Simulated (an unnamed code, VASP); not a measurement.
# AlN: VASP beside the unnamed code, part 2 of 2

Aim: how closely do two programs agree when they are given the same cell, functional and k mesh? The cell is taken from a series of VASP runs on this material, whose earlier steps may have relaxed, scaled or displaced it; both programs get it as it stands. Valence electrons are named where the data sets of a main pair hold unlike numbers.

VASP 6.6.1 and the unnamed code.

So far: Set-up; VASP: elastic constants, PBEsol.

### Step 3. The unnamed code: elastic constants, PBEsol

Level of this step: the unnamed code beside VASP: Kohn-Sham DFT, plane waves, PBEsol (unnamed code).

The unnamed code runs on its default PAW (the set named soft_2) files.

The same cell, functional, mesh and smearing now go to the unnamed code, which takes its cutoff from its data sets.

input.yaml reads:

```yaml
crystal:
  lattice:
    - [3.1288936044, 0.0, 0.0]
    - [-1.5644468023, 2.7097013473, 0.0]
    - [0.0, 0.0, 5.0079539984]
  atoms:
    - { symbol: Al, position: [0.6666666667, 0.3333333333, 0.5014918702] }
    - { symbol: Al, position: [0.3333333333, 0.6666666667, 0.0014918702] }
    - { symbol: "N", position: [0.6666666667, 0.3333333333, 0.8835081298] }
    - { symbol: "N", position: [0.3333333333, 0.6666666667, 0.3835081298] }
hamiltonian:
  xc: pbesol
  pseudopotentials: { kind: paw }
kpoints:
  mp_grid: { grid: [8, 8, 4] }
scf:
  occupations: { method: gaussian, width: 0.03 }
elastic:
  mode: relaxed_ion
  stencil: two_point
output:
  forces: true
  stress: true
```

Started as:

```
$ dft run input.yaml --threads 4 --pin off --max-ram 9216MiB --backend cpu --events-out ev --progress --plain --runs-dir out
```

Numbers of over 12 decimals in the logs are rounded to 6 here.

What it wrote:

```text
Engine: dft, aarch64-unknown-linux-gnu
Pseudopotentials: kind: paw
Pseudopotential: Al, paw, valence charge 3, recommended cutoff 420 eV (normal), Al.paw
Pseudopotential: N, paw, valence charge 5, recommended cutoff 420 eV (normal), N.paw
Functional definition: PBEsol
  exchange = pbesol_x
  correlation = pbesol_c
Crystal: 4 atoms, lattice volume = 42.459 Å³
Basis set: ecut = 420 eV, 833 PW (Γ), exchange–correlation on 48×48×72 points (8 copies of the dense FFT grid, shifted against one another)
Bands: 12, of which v1, the nominal top of the filled ones, is band 8 counted from 1 (7 counted from 0)
Symmetry: 12 space group operations
Space group: P63mc (ITA 186), of the structure as read, at distance tolerance 3.5e-5 Å
k-points: 30 of 256 (time reversal used)
Non-local potential: Al, projectors of the file, l = 0: 2, l = 1: 2, l = 2: 1
Non-local potential: N, projectors of the file, l = 0: 2, l = 1: 2, l = 2: 1
PAW form: soft (Blöchl's): semilocal exchange-correlation on the pseudo side does not see the compensation charge
PAW frozen core: Al, regenerated for the run's functional, and the local potential with it (the file was generated under x = pbe(κ = 0.804, μ = 0.219515), c = pbe(β = 0.066725))
PAW frozen core: N, regenerated for the run's functional, and the local potential with it (the file was generated under x = pbe(κ = 0.804, μ = 0.219515), c = pbe(β = 0.066725))
PAW one-centre angular grid: Al, 110 points (default); XC on 64 Gauss nodes
PAW one-centre angular grid: N, 110 points (default); XC on 64 Gauss nodes
Initial density: superposition of atomic densities (neutral atoms: chi_scale 0, normalization atom), corrected by the library's trained network
Initial wavefunctions: pseudopotential atomic-orbital guess
Functional: x = pbesol(κ = 0.804, μ = 0.123457), c = pbesol(β = 0.046)
SCF iter   1: F=—  HF=-1811.925171 eV  |F-HF|=—  |Δ(HF+E_count)|=         —  Δρ=1.03e-2  dr2=4.83e-2  ethr=1.77e-3  ⟨swp⟩=6.0  Hψ=2393  notcnv=0
preconditioner: auto → none  [insulator: Δε(μ)=3.889 eV  Ē_g=12.831 eV  σ=0.030 eV  W_gap=1.00  n_scr=2 (ndim 8)  ℏωp=22.8 eV  f_vac=0.000  D(μ)=0.00/eV (n_scr^D=0)  ε∞_Penn≈4.2]
SCF iter   2: F=—  HF=-1811.911540 eV  |F-HF|=—  |Δ(HF+E_count)|=   1.36e-2  Δρ=1.29e-3  dr2=7.74e-4  ethr=3.02e-4  ⟨swp⟩=2.9  Hψ=889  notcnv=0
SCF iter   3: F=—  HF=-1811.911387 eV  |F-HF|=—  |Δ(HF+E_count)|=   1.54e-4  Δρ=4.73e-4  dr2=5.24e-5  ethr=4.84e-6  ⟨swp⟩=2.1  Hψ=568  notcnv=0
SCF iter   4: F=—  HF=-1811.911244 eV  |F-HF|=—  |Δ(HF+E_count)|=   1.43e-4  Δρ=2.04e-5  dr2=7.42e-8  ethr=3.27e-7  ⟨swp⟩=1.4  Hψ=428  notcnv=0
SCF iter   5: F=—  HF=-1811.911244 eV  |F-HF|=—  |Δ(HF+E_count)|=   8.25e-7  Δρ=2.62e-6  dr2=8.34e-10  ethr=4.64e-10  ⟨swp⟩=2.2  Hψ=595  notcnv=0
SCF iter   6: F=—  HF=-1811.911244 eV  |F-HF|=—  |Δ(HF+E_count)|=  3.84e-10  Δρ=1.76e-7  dr2=9.00e-12  ethr=5.22e-12  ⟨swp⟩=2.3  Hψ=569  notcnv=0
SCF iter   7: F=—  HF=-1811.911244 eV  |F-HF|=—  |Δ(HF+E_count)|=  6.82e-13  Δρ=5.20e-8  dr2=8.12e-13  ethr=5.62e-14 (applied; sched 1.00e-12)  ⟨swp⟩=2.0  Hψ=582  notcnv=0
SCF iter   8: F=-1811.911244 eV  HF=-1811.911244 eV  |F-HF|=6.82e-13  |Δ(HF+E_count)|=  4.55e-13  Δρ=3.89e-9  dr2=3.65e-15  ethr=1.00e-12  ⟨swp⟩=4.1  Hψ=1227  notcnv=0
SCF 1 converged in 8 iterations: F = -1811.911244 eV  dr2 = 3.65e-15
  greatest PAW one-centre occupation: 0.784 electrons in one spin orbital (limit 2), on the N atom at site 3 (counted from 0), in its partial waves of l = 0
relax step   1: F+E_penalty+E_count = -1811.91124435 eV  Δ(F+E_penalty+E_count) = +0.000e0 eV  max|allowed force component| = 8.242e-3 eV/Å  Δτ_max = 0.0000 Å  (8 SCF iters, accepted)
[... from here on, the SCF cycles and remarks between the steps are left out ...]
relax step   2: F+E_penalty+E_count = -1811.91124692 eV  Δ(F+E_penalty+E_count) = -2.571e-6 eV  max|allowed force component| = 6.111e-3 eV/Å  Δτ_max = 0.0001 Å  (11 SCF iters, accepted)
relax step   3: F+E_penalty+E_count = -1811.91125006 eV  Δ(F+E_penalty+E_count) = -3.136e-6 eV  max|allowed force component| = 1.195e-5 eV/Å  Δτ_max = 0.0003 Å  (10 SCF iters, accepted)
relax step   1: F+E_penalty+E_count = -1811.91249068 eV  Δ(F+E_penalty+E_count) = +0.000e0 eV  max|allowed force component| = 1.965e-2 eV/Å  Δτ_max = 0.0000 Å  (7 SCF iters, accepted)
relax step   2: F+E_penalty+E_count = -1811.91251927 eV  Δ(F+E_penalty+E_count) = -2.859e-5 eV  max|allowed force component| = 8.584e-3 eV/Å  Δτ_max = 0.0014 Å  (7 SCF iters, accepted)
relax step   3: F+E_penalty+E_count = -1811.91252469 eV  Δ(F+E_penalty+E_count) = -5.423e-6 eV  max|allowed force component| = 1.431e-4 eV/Å  Δτ_max = 0.0003 Å  (6 SCF iters, accepted)
relax step   4: F+E_penalty+E_count = -1811.91252464 eV  Δ(F+E_penalty+E_count) = +5.652e-8 eV  max|allowed force component| = 8.578e-4 eV/Å  Δτ_max = 0.0000 Å  (10 SCF iters, rejected (line search))
relax step   5: F+E_penalty+E_count = -1811.91252470 eV  Δ(F+E_penalty+E_count) = -5.147e-9 eV  max|allowed force component| = 3.980e-6 eV/Å  Δτ_max = 0.0000 Å  (10 SCF iters, accepted)
relax step   1: F+E_penalty+E_count = -1811.90940606 eV  Δ(F+E_penalty+E_count) = +0.000e0 eV  max|allowed force component| = 1.933e-2 eV/Å  Δτ_max = 0.0000 Å  (7 SCF iters, accepted)
[...]
iter 10 did not close the SCF: its close was put off for the readings that it lacked (scf_convergence_deferred on its scf_iter line)
SCF iter  10: F=-1811.911156 eV  HF=-1811.911156 eV  |F-HF|=6.82e-13  |Δ(HF+E_count)|=  6.82e-13  Δρ=9.07e-11  dr2=5.11e-18  ethr=6.25e-16 (applied; sched 1.00e-12)  ⟨swp⟩=1.0  Hψ=942  notcnv=0
iter 11 did not close the SCF: its close was put off for the readings that it lacked (scf_convergence_deferred on its scf_iter line)
SCF iter  11: F=-1811.911156 eV  HF=-1811.911156 eV  |F-HF|=0.00e0  |Δ(HF+E_count)|=  2.27e-13  Δρ=1.00e-10  dr2=3.59e-18  ethr=6.25e-16 (applied; sched 1.00e-12)  ⟨swp⟩=1.0  Hψ=936  notcnv=0
iter 12 did not close the SCF: its close was put off for the readings that it lacked (scf_convergence_deferred on its scf_iter line)
SCF iter  12: F=-1811.911156 eV  HF=-1811.911156 eV  |F-HF|=2.27e-13  |Δ(HF+E_count)|=    0.00e0  Δρ=5.73e-11  dr2=1.03e-18  ethr=6.25e-16 (applied; sched 1.00e-12)  ⟨swp⟩=1.0  Hψ=936  notcnv=0
SCF iter  13: F=-1811.911156 eV  HF=-1811.911156 eV  |F-HF|=2.27e-13  |Δ(HF+E_count)|=  2.27e-13  Δρ=8.78e-11  dr2=3.06e-18  ethr=1.00e-12  ⟨swp⟩=1.0  Hψ=2184  notcnv=0
SCF 31 converged in 13 iterations: F = -1811.911156 eV  dr2 = 3.06e-18
SCF converged after 13 iterations
Free energy (F): -1811.911250 eV
Harris-Foulkes:  -1811.911250 eV  (|F-HF|=2.27e-13)
Internal energy: -1811.911250 eV  (E = F + TS)
E sigma→0 (E₀):  -1811.911250 eV
Fermi energy:    8.870106 eV
--- Per-component energies (eV) ---
  E_band       = 26.536225
  E_kinetic    = 316.211191
  E_local      = -448.821723  (includes V_loc(G=0)·N_el)
  E_nonlocal   = 110.993130
  E_hartree    = 154.484444
  E_xc         = -200.991949
  E_vxc        = -214.436759  (∫ρ·V_xc dr)
  E_paw        = -1155.276048  (= ΣΔE_a)
  E_vpaw       = -46.378690  (= ΣTr[D̂ρ^β])
  E_aug_tail   = 0.000188  (compensation charges beyond the density's cutoff)
  E_ewald      = -588.604959
  E_core_change = 0.094476  (= ΣΔE_core)
  E_smearing   = -0.000000  (= −TS)
  E_closure    = 0.000000  (closes the sum)
  Σ components = -1811.911250   (vs F -1811.911250, Δ=0.00e0)
--- Forces (eV/Å), atoms counted from 1 ---
  atom   1  Al     0.00000000    -0.00000000    -0.00001519
  atom   2  Al    -0.00000000     0.00000000    -0.00001519
  atom   3  N     -0.00000000     0.00000000     0.00000871
  atom   4  N      0.00000000    -0.00000000     0.00000871
  max |Σ_I F_I| component: 1.30e-5 eV/Å
--- Stress (GPa, compression-positive) ---
       -2.920549       0.000000      -0.000000
       -0.000000      -2.920549       0.000000
       -0.000000       0.000000      -2.683563
  P = ⅓ Tr σ = -2.8416 GPa (-28.416 kbar)
--- Band table (eV; the first three rows and the last of 30) ---
  k-point 0: bands = [... 4 lower, 6.0166, 6.6668, 6.6668, 6.8846, 10.8556, 13.3020, 17.2548, 17.7976]
  k-point 1: bands = [... 4 lower, 6.1069, 6.1069, 6.5669, 6.5669, 11.8276, 13.4206, 16.9217, 17.7693]
  k-point 2: bands = [... 4 lower, 6.3324, 6.3324, 6.3324, 6.3324, 13.1171, 13.1171, 16.9662, 16.9662]
  k-point 29: bands = [... 4 lower, 3.3905, 3.3905, 6.0510, 6.0510, 13.5595, 13.5595, 15.1314, 15.1314]
--- Elastic constants: 3 strain directions × 2 members + reference (group order 12) ---
  dense FFT box of the reference and of every strained cell: 24×24×36
  strains applied: 11, 33, 23; error gains: componentwise 1.00 (the most a stress slope's error grows in a printed constant), spectral 1.41 (1 for all six strains in a standard setting)
  reference relaxed by the batch: 3 steps; max|allowed force component| 8.24e-3 eV/Å at the deck's positions, 1.20e-5 at the last accepted step, 1.20e-5 by the solve of record
  largest displacement 3.5e-4 Å; the constants are those of the deck's cell at these positions:
  atoms:
    - { symbol: Al, position: [0.666667, 0.333333, 0.501561] }
    - { symbol: Al, position: [0.333333, 0.666667, 0.00156106] }
    - { symbol: N, position: [0.666667, 0.333333, 0.883439] }
    - { symbol: N, position: [0.333333, 0.666667, 0.383439] }
  C = ∂σ_k/∂η_j (tension-positive GPa; Voigt order 11 22 33 23 13 12):
       366.321    124.529     95.712      0.000     -0.000      0.000
       124.529    366.321     95.712      0.000     -0.000      0.000
        96.126     96.126    342.923      0.000     -0.000      0.000
        -0.000      0.000     -0.000    110.174      0.000      0.000
         0.000      0.000      0.000      0.000    110.174      0.000
         0.000      0.000     -0.000     -0.000      0.000    120.896
  reference stress σ⁰ (GPa):      2.921      2.921      2.684     -0.000      0.000      0.000
  C* (energy form; C + prestress term) asymmetry max|C*_kj − C*_jk| = 1.767e-1 GPa — a small one proves nothing (zero by symmetry where the batch's group is 432, −43m or m−3m); a large one is finite-difference/SCF noise where every solve meets its electron count
  moduli (Voigt/Reuss/Hill, GPa): K = 189.81/189.05/189.43   G = 118.86/118.22/118.54   E = 294.25   ν = 0.241
  mechanically stable: yes (min eigenvalue of sym C = 110.17 GPa)
  strain η (Voigt 11):  stress-route row diagonal C_11 = 366.32 GPa, energy-path curvature d²(F+E_count+ΔE)/dδ²/Ω₀ = 366.89 GPa
         δ    σ_11 (GPa)             F (eV)   n_scf  n_hpsi   n_pw
    -2.000e-3       2.1858       -1811.9125247      13   16755    844   relax 5 steps, max|allowed force component| 3.98e-6 eV/Å
     2.000e-3       3.6511       -1811.9094394      13   16742    848   relax 3 steps, max|allowed force component| 1.03e-5 eV/Å
  strain η (Voigt 33):  stress-route row diagonal C_33 = 342.92 GPa, energy-path curvature d²(F+E_count+ΔE)/dδ²/Ω₀ = 344.93 GPa
         δ    σ_33 (GPa)             F (eV)   n_scf  n_hpsi   n_pw
    -2.000e-3       1.9980       -1811.9124537      13    8043    841   relax 3 steps, max|allowed force component| 1.50e-6 eV/Å
     2.000e-3       3.3697       -1811.9096177      13    7992    846   relax 3 steps, max|allowed force component| 1.83e-6 eV/Å
  strain η (Voigt 23):  stress-route row diagonal C_44 = 110.17 GPa, energy-path curvature d²(F+E_count+ΔE)/dδ²/Ω₀ = 109.43 GPa
         δ    σ_23 (GPa)             F (eV)   n_scf  n_hpsi   n_pw
    -2.000e-3      -0.2203       -1811.9111562      13   20745    842   relax 3 steps, max|allowed force component| 1.19e-5 eV/Å
     2.000e-3       0.2203       -1811.9111562      13   20753    842   relax 4 steps, max|allowed force component| 2.09e-6 eV/Å
```

It took 22 s on 4 threads of Arm Neoverse V2, shared host; peak memory 0.37 GiB.

### Step 4. Differences

Known differences besides the potentials themselves: the cutoff is 420 eV in the unnamed code and 800 eV in VASP; the unnamed code makes its cores anew for this functional, VASP keeps those of its PBE data sets; VASP leaves aspherical gradient terms in its spheres out (LASPH is not set), the unnamed code keeps them; VASP takes each elastic constant from one size of strain, the unnamed code from those that its log lists. Total energies have different zeros and are not compared.

Compared:

| quantity | unnamed code | VASP | difference |
| --- | --- | --- | --- |
| C11 (GPa) | 366.3 | 372.8 | -1.74 % |
| C22 (GPa) | 366.3 | 372.8 | -1.74 % |
| C33 (GPa) | 342.9 | 349.5 | -1.88 % |
| C12 (GPa) | 124.5 | 129.3 | -3.66 % |
| C13 (GPa) | 95.7 | 100.2 | -4.51 % |
| C23 (GPa) | 95.7 | 100.2 | -4.51 % |
| C44 (GPa) | 110.2 | 111.3 | -1.06 % |
| C55 (GPa) | 110.2 | 111.3 | -1.06 % |
| C66 (GPa) | 120.9 | 121.8 | -0.72 % |

### Step 5. What came out

```json
{
 "difference in C13 (elastic constants, PBEsol)": "-4.5 %"
}
```

The difference in C13 is -4.5 % (elastic constants, PBEsol), within the 5 % picked in this series as the mark of a large difference. Such differences can come from data sets, numerical settings and the points named under the comparisons, not from the functional's error against experiment.

### Correction: elastic constants of a cell under stress

The input and log of the run discussed here aren't shown above.

The cell of VASP's elastic run of AlN at PBEsol isn't at equilibrium: it stands at a pressure of -2.9 GPa. IBRION = 6 differentiates the stress times the volume, which gives the slope of stress against strain only at zero stress. Otherwise the constants that change the volume, C11 to C33, come out too low in a compressed cell and too high in a stretched one, each by about the size of the stress along its axis, and VASP doesn't warn of it.

The slopes can be measured directly. The cell is stretched and compressed by 1 % along x, y and z, the atoms are relaxed in each of the six cells, and the stresses are differenced. Six more cells at 0.5 % test the step. Changes to INCAR:

```diff
-IBRION = 6
+IBRION = 2
-NFREE = 2
-POTIM = 0.015
-ISIF = 3
+ISIF = 2
-NSW = 1
+NSW = 40
+EDIFFG = -0.002
```

The first run was on 8 MPI ranks of Intel Xeon 6975P-C (Granite Rapids), shared host. The new runs used another build of VASP 6.6.1, on 8 MPI ranks of AMD EPYC (Zen 4) in a virtual machine, shared host. In GPa, with Cij and Cji averaged:

| constant | first run | from ±1 % | from ±0.5 % | unnamed code |
| --- | --- | --- | --- | --- |
| C11 | 372.8 | 368.7 | 369.0 | 366.3 |
| C12 | 129.3 | 126.3 | 126.1 | 124.5 |
| C13 | 100.2 | 96.7 | 96.6 | 95.9 |
| C22 | 372.8 | 368.3 | 368.6 | 366.3 |
| C33 | 349.5 | 345.5 | 345.8 | 342.9 |
| mean of the nine (Voigt bulk modulus) | 195.0 | 191.3 | 191.3 | 189.8 |

Halving the strain moves no constant by more than 0.4 GPa. On average the direct constants lie 3.6 GPa below the first ones, where the pressure alone would put them 2.9 GPa below. The unnamed code's mean less VASP's goes from -5.1 to -1.5 GPa. The shear constants weren't repeated. Relaxing the cell to zero stress before an elastic run avoids the question.

[Lines on the potential files, build, host, timing and source positions are cut from VASP's logs without a mark.]

[Logs are printed without paths, hosts, clocks, repeated set-up lines and the standing remarks that a program may print on its own settings, such as how far it seeks lower states.]

[Hosts, paths, dates, database ids (printed as entryN), source tags and the programs' standing remarks are cut or masked in the printed files.]

[VASP runs that did not converge can be left out without a line of their own.]
